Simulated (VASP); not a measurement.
# Ni3Se2: melt and quench, part 10 of 10

Aim: melt Ni3Se2, cool it fast and look at the structure left behind. The start is a cell from a database of measured crystal structures.

VASP 6.6.1, plane waves and PAW; the level of theory is named at each step.

So far. Step 3 (Relax the host again, on a new basis): The start already met the threshold, so nothing moved. Step 8 (Going on with the relaxation): The run ended after 6 ionic steps, 0.004 eV below its first step, once the forces on the free atoms met EDIFFG = -0.03.

The database entry behind the starting cell has ideal inner coordinates that were not refined, so it need not match the best structure at ambient conditions.

## 9. Density of states of the quenched cell

Level of this step: PBEsol, no spin polarisation; plane waves and PAW (Se, Ni) (VASP).

A static run gives the electronic states of the quenched cell.

Contents of INCAR:

```
SYSTEM = Ni3Se2
PREC = Normal
ENCUT = 300
EDIFF = 1E-05
NELM = 120
ISMEAR = 0
SIGMA = 0.1
LREAL = Auto
ALGO = Fast
GGA = PS
LORBIT = 11
LWAVE = .FALSE.
LCHARG = .TRUE.
LELF = .TRUE.
NEDOS = 1500
```

Contents of POSCAR:

```
Ni3Se2
1.0
    6.0950970500      3.5190059200      4.8604972900
   -6.0950970500      3.5190059200      4.8604972900
    0.0000000000     -7.0380118500      4.8604972900
Se Ni
16 24
Direct
    0.2332923188      0.3313787187      0.3650576552
    0.3348625944      0.3158800031      0.7968939526
    0.3866195847      0.9115728020      0.3673149147
    0.4723248478      0.9335684534      0.9302049401
    0.9016691894      0.3623760146      0.3803480960
    0.8456586952      0.3979068576      0.9062720585
    0.8290263547      0.8269344689      0.4020293885
    0.7984755950      0.7812924329      0.8250360708
    0.0723186095      0.0635227573      0.0360767848
    0.0272226602      0.0893526004      0.6427527294
    0.0994104707      0.6478588896      0.1259025740
    0.1688651710      0.7313795466      0.6715961672
    0.5987776121      0.1784792062      0.1528021570
    0.5913681137      0.1669775419      0.5824126273
    0.5357082145      0.5552855666      0.0184446470
    0.6022716165      0.5682048845      0.4495149332
    0.2544435395      0.4577095068      0.0113190337
    0.3700028439      0.6858143837      0.5079430664
    0.9709699063      0.8785849722      0.1912084875
    0.2131079422      0.9729255753      0.8017696614
    0.6947667766      0.4316481229      0.2240985467
    0.4227023823      0.4021618803      0.5516123713
    0.6454341841      0.0087482172      0.3481057865
    0.3448451426      0.7016992384      0.8736088121
    0.3365665705      0.1590637390      0.0170729403
    0.2843414688      0.1400482898      0.5586589670
    0.2637621423      0.8673397765      0.1026352267
    0.4719727167      0.9274974481      0.6542199035
    0.8691462364      0.2201672666      0.1223798610
    0.8398067471      0.2782706039      0.6436290296
    0.7243718207      0.9414984915      0.0479828259
    0.5805341664      0.6629407578      0.7083553004
    0.1986912175      0.0827207159      0.2784005556
    0.0736569372      0.2707345288      0.8611638399
    0.4138736784      0.4880753166      0.2616752327
    0.0316441997      0.6036766528      0.8621512856
    0.9206396058      0.0919913550      0.3859887513
    0.7769103034      0.9706695762      0.6341914896
    0.8205276488      0.6516278384      0.0631621942
    0.6009307648      0.3865127418      0.7878379648
```

Contents of KPOINTS:

```
Automatic mesh
0
Gamma
2 2 2
0 0 0
```

Potentials, in the order of the species: Se and Ni (PBE family, release 64).

On the command line:

```console
mpirun -np 4 vasp_std
```

The program printed:

```text
[banner, memory and clock lines left out]
running    4 mpi-ranks, on    1 nodes
 distrk:  each k-point on    4 cores,    1 groups
 distr:  one band on    1 cores,    4 groups

 POSCAR found type information on POSCAR SeNi
 POSCAR found :  2 types and      40 ions
 [... a notice as in an earlier step ...]

 LDA part: xc-table for (Slater+PW92), standard interpolation
 POSCAR, INCAR and KPOINTS ok, starting setup
 FFT: planning ... GRIDC
 FFT: planning ... GRID_SOFT
 FFT: planning ... GRID
 WAVECAR not read
 entering main loop
       N       E                     dE             d eps       ncg     rms          rms(c)
DAV:   1     0.234408004689E+04    0.23441E+04   -0.10013E+05  3264   0.126E+03
DAV:   2     0.101505829304E+03   -0.22426E+04   -0.21527E+04  3264   0.353E+02
DAV:   3    -0.207335924717E+03   -0.30884E+03   -0.28340E+03  3452   0.145E+02
DAV:   4    -0.231359996114E+03   -0.24024E+02   -0.23137E+02  3728   0.390E+01
DAV:   5    -0.232160928940E+03   -0.80093E+00   -0.79707E+00  3688   0.727E+00    0.488E+01
RMM:   6    -0.247377968233E+03   -0.15217E+02   -0.37217E+02  3430   0.715E+01    0.590E+01
RMM:   7    -0.214594545850E+03    0.32783E+02   -0.10360E+02  3270   0.417E+01    0.187E+01
RMM:   8    -0.233543981293E+03   -0.18949E+02   -0.12769E+01  3324   0.115E+01    0.678E+01
RMM:   9    -0.219179671436E+03    0.14364E+02   -0.29053E+01  3602   0.168E+01    0.274E+01
RMM:  10    -0.214512227648E+03    0.46674E+01   -0.62694E+00  3401   0.898E+00    0.130E+01
RMM:  11    -0.214398766760E+03    0.11346E+00   -0.24958E+00  3450   0.517E+00    0.183E+01
RMM:  12    -0.213870871027E+03    0.52790E+00   -0.20215E+00  3458   0.479E+00    0.125E+01
RMM:  13    -0.213127069493E+03    0.74380E+00   -0.67562E-01  3439   0.315E+00    0.729E+00
RMM:  14    -0.212958301442E+03    0.16877E+00   -0.12126E-01  3562   0.103E+00    0.643E+00
RMM:  15    -0.212842652193E+03    0.11565E+00   -0.55549E-02  3579   0.690E-01    0.566E+00
RMM:  16    -0.212742629932E+03    0.10002E+00   -0.62762E-02  3725   0.586E-01    0.504E+00
RMM:  17    -0.212542769813E+03    0.19986E+00   -0.17553E-01  4589   0.872E-01    0.240E+00
RMM:  18    -0.212517552182E+03    0.25218E-01   -0.46307E-02  3717   0.589E-01    0.190E+00
RMM:  19    -0.212495299097E+03    0.22253E-01   -0.43618E-02  3776   0.579E-01    0.551E-01
RMM:  20    -0.212497893658E+03   -0.25946E-02   -0.14978E-02  3571   0.348E-01    0.784E-01
RMM:  21    -0.212495235165E+03    0.26585E-02   -0.69745E-03  3505   0.302E-01    0.412E-01
RMM:  22    -0.212494880709E+03    0.35446E-03   -0.22873E-03  3573   0.147E-01    0.286E-01
RMM:  23    -0.212494605064E+03    0.27564E-03   -0.10006E-03  3536   0.105E-01    0.176E-01
RMM:  24    -0.212494541435E+03    0.63629E-04   -0.38246E-04  3596   0.546E-02    0.125E-01
RMM:  25    -0.212494515615E+03    0.25820E-04   -0.17835E-04  3549   0.354E-02    0.922E-02
RMM:  26    -0.212494488010E+03    0.27605E-04   -0.82200E-05  3158   0.275E-02    0.615E-02
RMM:  27    -0.212494473563E+03    0.14447E-04   -0.10806E-04  3628   0.219E-02    0.440E-02
RMM:  28    -0.212494471311E+03    0.22516E-05   -0.24759E-05  2311   0.134E-02
   1 F= -.21249447E+03 E0= -.21241866E+03  d E =-.151617E+00
```

It took 1.8 min on 4 MPI ranks of AMD EPYC 9R14 (Zen 4), shared host; peak memory 0.72 GiB.

Parts of OUTCAR (step 9):

```text
   k-points           NKPTS =      8   k-points in BZ     NKDIM =      8   number of bands    NBANDS=    204

   NELECT =     336.0000    total number of electrons

 E-fermi :   6.5707

 k-point     1 :       0.0000    0.0000    0.0000
  band No.  band energies     occupation
    ...
    164       6.3458      1.99854
    165       6.3914      1.98882
    166       6.4486      1.91588
    167       6.4805      1.79807
    168       6.5836      0.85530
    169       6.6404      0.32446
    170       6.6894      0.09332
    171       6.7091      0.05036
    172       6.7998      0.00120
    173       6.8554      0.00006
    ...

  Total      -10.0509963    -12.0936847    -14.9278581     -1.0745246      7.1072620      1.3123201
  in kB      -25.7446574    -30.9768067    -38.2362683     -2.7522912     18.2045660      3.3613812
  external PRESSURE =     -31.6525775 kB  Pullay stress =       0.0000000 kB

 POSITION                                       TOTAL-FORCE (eV/Angst)
 -----------------------------------------------------------------------------------
     -0.59785     -0.58220      4.51894        -0.000234     -0.007769      0.010013
      0.11570     -3.31858      7.03623         0.001289      0.006878     -0.007388
     -3.19964      1.98318      8.09519        -0.019119     -0.002711     -0.004805
     -2.81132     -1.59945     11.35460        -0.013067     -0.010021      0.015869
      3.28704      1.77129      7.99257        -0.007169      0.005974      0.013182
      2.72909     -2.00224     10.44928         0.010081      0.016088      0.002775
      0.01275      2.99785     10.00286         0.017315      0.013709     -0.008031
      0.10473     -0.24740     11.68854        -0.007848     -0.005012      0.002631
      0.05361      0.22412      0.83561        -0.007812      0.002966     -0.009312
     -0.37869     -4.11347      3.69071         0.009754     -0.002470     -0.007293
     -3.34285      1.74354      4.24405         0.007704     -0.026075      0.003553
     -3.42858     -1.55874      7.63993        -0.010478      0.003155     -0.013011
      2.56176      1.65975      4.52055         0.002762      0.007942     -0.006655
      2.58670     -1.43040      6.51675         0.014730     -0.004619     -0.007049
     -0.11933      3.70940      5.39242         0.013298      0.006104     -0.002330
      0.20764      0.95522      7.87396        -0.008839      0.004019      0.010329
     -1.23893      2.42641      3.51643        -0.004068      0.012420      0.006317
     -1.92490      0.14052      7.60065         0.002913     -0.008519      0.004214
      0.56310      5.16287      9.91912         0.011214      0.000909      0.009627
     -4.63116     -1.46921      9.66171         0.004952     -0.007518     -0.005345
      1.60373      2.38665      6.56417        -0.017822     -0.006329     -0.007204
      0.12520     -0.97955      6.69036         0.012871     -0.001417      0.000256
      3.88066     -0.14790      4.87162        -0.010896     -0.017468      0.004160
     -2.17506     -2.46567      9.33290         0.002747     -0.000728     -0.005232
[...]
-----------------------------------------------------------------------------------
    total drift:                               -0.023677     -0.013661      0.032372

  FREE ENERGIE OF THE ION-ELECTRON SYSTEM (eV)
  ---------------------------------------------------
  free  energy   TOTEN  =      -212.4944713109 eV

  energy  without entropy=     -212.3428540398  energy(sigma->0) =     -212.41866268

[... 4 parts as in an earlier step ...]

[... 12 further parts left out ...]
```

Numbers from this step:

* electronic cycles: 28
* free energy (TOTEN): -212.4945 eV
* energy at zero smearing: -212.4187 eV
* Fermi energy: 6.571 eV
* DOS at the Fermi level: 30.58 states/eV/cell

The density of states has structure finer than the step of the table below, so its rows give means over 0.5 eV, whole bins alone (the curve runs from -12.0 to 6.31 eV). Peaks (eV: height): total -4.07: 32.5, -1.11: 97.2, 4.70: 18.1; Se p -7.52: 3.28, -6.34: 7.12, -5.80: 7.39, -4.77: 10.2, 0.62: 6.24, 4.70: 2.17; Ni d -1.11: 86.8.

Table of density of states by energy, zero at the Fermi level; means over each step; values in states/eV/cell:

```
energy (eV)  total    Se p     Ni d
       -8.5      0       0        0
       -8.0  0.105  0.0317  0.00766
       -7.5   6.83    2.07    0.534
       -7.0   12.5    3.81     1.13
       -6.5   17.8    5.60     1.93
       -6.0   19.8    6.47     2.75
       -5.5   21.5    7.22     4.27
       -5.0   25.3    8.36     6.53
       -4.5   28.7    9.22     9.07
       -4.0   30.7    9.27     11.4
       -3.5   21.2    5.71     9.15
       -3.0   26.8    1.88     19.0
       -2.5   65.0    1.87     52.7
       -2.0   74.1    1.68     62.9
       -1.5   90.9    1.82     80.0
       -1.0   92.3    2.08     82.2
       -0.5   56.3    3.12     46.4
        0.0   33.4    4.17     23.2
        0.5   27.1    5.35     16.1
        1.0   18.6    4.62     9.87
        1.5   3.83    1.02     1.82
        2.0   5.25   0.636     1.35
        2.5   10.5    1.39     2.42
        3.0   11.6    1.58     2.42
        3.5   12.5    1.68     2.24
        4.0   13.7    1.63     2.24
        4.5   13.4    1.63     2.00
        5.0   11.3    1.22     1.58
        5.5   1.20   0.133    0.154
        6.0      0       0        0
```

ELF in the bc plane at fractional x = 0.581, with atoms of Se and Ni within 0.2 Å of it. It is the smooth field of the valence electrons, not physical close to the nuclei.

Values, 13 rows by 16 columns, each cell a mean:
```
0.60 0.20 0.11 0.11 0.08 0.12 0.30 0.68 0.83 0.79 0.67 0.25 0.09 0.39 0.75 0.81
0.51 0.15 0.03 0.06 0.15 0.18 0.13 0.23 0.41 0.39 0.24 0.14 0.11 0.24 0.55 0.68
0.20 0.10 0.12 0.16 0.17 0.07 0.01 0.11 0.23 0.19 0.13 0.14 0.18 0.17 0.23 0.29
0.23 0.46 0.63 0.59 0.32 0.15 0.10 0.19 0.24 0.13 0.01 0.02 0.19 0.22 0.19 0.21
0.37 0.77 0.77 0.78 0.68 0.30 0.20 0.21 0.23 0.19 0.11 0.13 0.21 0.22 0.19 0.21
0.42 0.74 0.66 0.74 0.77 0.33 0.20 0.41 0.63 0.62 0.49 0.28 0.17 0.15 0.16 0.19
0.25 0.58 0.81 0.84 0.61 0.20 0.28 0.70 0.75 0.66 0.79 0.55 0.11 0.08 0.14 0.17
0.16 0.23 0.37 0.35 0.14 0.07 0.26 0.65 0.73 0.69 0.82 0.57 0.09 0.10 0.19 0.19
0.09 0.18 0.32 0.31 0.16 0.12 0.19 0.37 0.61 0.69 0.60 0.25 0.05 0.13 0.21 0.14
0.24 0.51 0.80 0.80 0.63 0.30 0.22 0.24 0.26 0.25 0.14 0.04 0.03 0.10 0.18 0.20
0.38 0.75 0.73 0.72 0.81 0.43 0.20 0.23 0.34 0.37 0.26 0.09 0.03 0.06 0.12 0.18
0.30 0.67 0.77 0.80 0.78 0.35 0.22 0.54 0.75 0.78 0.74 0.37 0.07 0.12 0.19 0.20
0.32 0.34 0.62 0.69 0.41 0.12 0.32 0.76 0.78 0.79 0.85 0.49 0.09 0.27 0.49 0.48
```
Columns run along b (8.6 Å), rows up along c (8.6 Å). Atoms in or near the plane, at fractional coordinates: Se at (0.18, 0.15), Se at (0.17, 0.58), Se at (0.57, 0.45), Ni at (0.66, 0.71), Ni at (0.39, 0.79).

Valence density in the bc plane at fractional x = 0.581, with atoms of Se and Ni within 0.2 Å of it. It is the smooth field of the valence electrons, not physical close to the nuclei.

Ten steps, logarithmic in the rise over the least value, from '_' (0 e/Å³) to '@' (11 e/Å³), each cell a mean:
```
--::....________....::--======--::..__..::--==--
::..__________....::::----==--::........::------
::..________..::--==------::::::........::::----
....________..--**%%**==::::::::::........::::::
..________..::++%%@@%%++::::::====--::..........
............::++%%@@%%++::::++%%%%**--::........
::..::::::::::--++**++--::--**@@@@%%==::::::::::
::::--====----::----::::::--**@@@@##==::::::--::
::--====--====::::::....::::==****++::::::::----
::--==::__--==--::....::::::------::......::::::
::--==--::====::....::::--====--::::............
::--========--::....::--========--::..____......
::::--------::......::====::::==--::..____....::
----::::::....____..::--==::--==--::______..::--
**++--::..________..::--========--..____..::--++
##**--::....______..::--------::..______..::--**
++==--::::::........::::::::::..__________..--==
------------::::::::::::::::..____________..::--
::--========----::::----::....______________....
::--==--::--==--::::::::::::....____________....
::--==--::--==--::::::::------::..__________....
::::--======--::....::--======--::..____........
::::----==--::......::--========::..____..::::::
::::::::::::..____..::====--====--..__..::------
```
Columns run along b (8.6 Å), rows up along c (8.6 Å). Atoms in or near the plane, at fractional coordinates: Se at (0.18, 0.15), Se at (0.17, 0.58), Se at (0.57, 0.45), Ni at (0.66, 0.71), Ni at (0.39, 0.79).

## 10. Summary of results

```yaml
stage_1_rescale_2500_to_2500_k: mean temperature over the second half 2496 K
stage_2_langevin_2500_to_300_k: mean temperature over the second half 1347 K
stage_3_nose_300_to_300_k: mean temperature over the second half 163 K
```

What this shows: Over the second half of the last stage the temperature averages 163 K, against a target of 300 K at its end. The stage lasts 142 fs, and over its second half the mean square displacements average 0.056 Å² for Se and 0.10 Å² for Ni. The quench is many orders of magnitude faster than in the laboratory, so the cell holds more strained and wrong bonds than a real glass.

## Going back: too few bands for the density of states

The density-of-states run in step 9 has 204 bands, 36 more than its electrons fill. That is enough for the energy, but a density of states only holds the bands that were computed. Where they run out the curve falls to zero, though the cell has states there, and VASP doesn't warn of that.

Below, "first run" is the density-of-states run in step 9. The reruns have more bands, on the first run's k mesh, so they test the bands alone. Changes from the first run's INCAR to the rerun's:

```diff
+NBANDS = 280
```

Started by `mpirun -np 4 vasp_std`, the last run ends with:

```text
RMM:  24    -0.212494533351E+03    0.31314E-04   -0.57984E-05  5174   0.201E-02    0.100E-01
RMM:  25    -0.212494472410E+03    0.60941E-04   -0.29240E-05  4432   0.125E-02    0.375E-02
RMM:  26    -0.212494468372E+03    0.40376E-05   -0.12567E-05  3442   0.914E-03
   1 F= -.21249447E+03 E0= -.21241872E+03  d E =-.151500E+00
```

The runs side by side (densities are for the whole cell, with energies counted from the Fermi level):

| run | bands | mean density of states from 4 to 5 eV (states/eV) | mean density of states from 5 to 6 eV (states/eV) | mean density of states from 6 to 7 eV (states/eV) | wall time |
| --- | --- | --- | --- | --- | --- |
| first run | 204 | 13.2 | 3.1 | 0.0 | 1.8 min on 4 ranks |
| test | 240 | 14.3 | 16.2 | 19.0 | 3.6 min on 4 ranks |
| rerun | 280 | 14.3 | 16.2 | 19.0 | 2.3 min on 4 ranks |

The last two rows agree within 0.1 states/eV, so the tabulated values have converged to about that. The first run was on 4 MPI ranks of AMD EPYC 9R14 (Zen 4), shared host. The later ones used another build of VASP 6.6.1, on AMD EPYC (Zen 4) in virtual machines on shared hosts.

The mean density of states from 4 to 5 eV goes from 13.2 to 14.3 states/eV (+7.9 %), the mean density of states from 5 to 6 eV goes from 3.1 to 16.2 states/eV and the mean density of states from 6 to 7 eV goes from 0.0 to 19.0 states/eV. The first run has enough bands up to roughly 4.75 eV. By 7 eV it lacks about 33 states of the cell, so its fall at the top, and any peak or share read in that range, come from the number of bands.

[Lines on the potential files, build, host, timing and source positions are cut from VASP's logs without a mark.]

[Logs are printed without paths, hosts, clocks, repeated set-up lines and the standing remarks that a program may print on its own settings, such as how far it seeks lower states.]

[Hosts, paths, dates, database ids (printed as entryN), source tags and the programs' standing remarks are cut or masked in the printed files.]

[Runs that stopped without an error message from VASP are left out.]
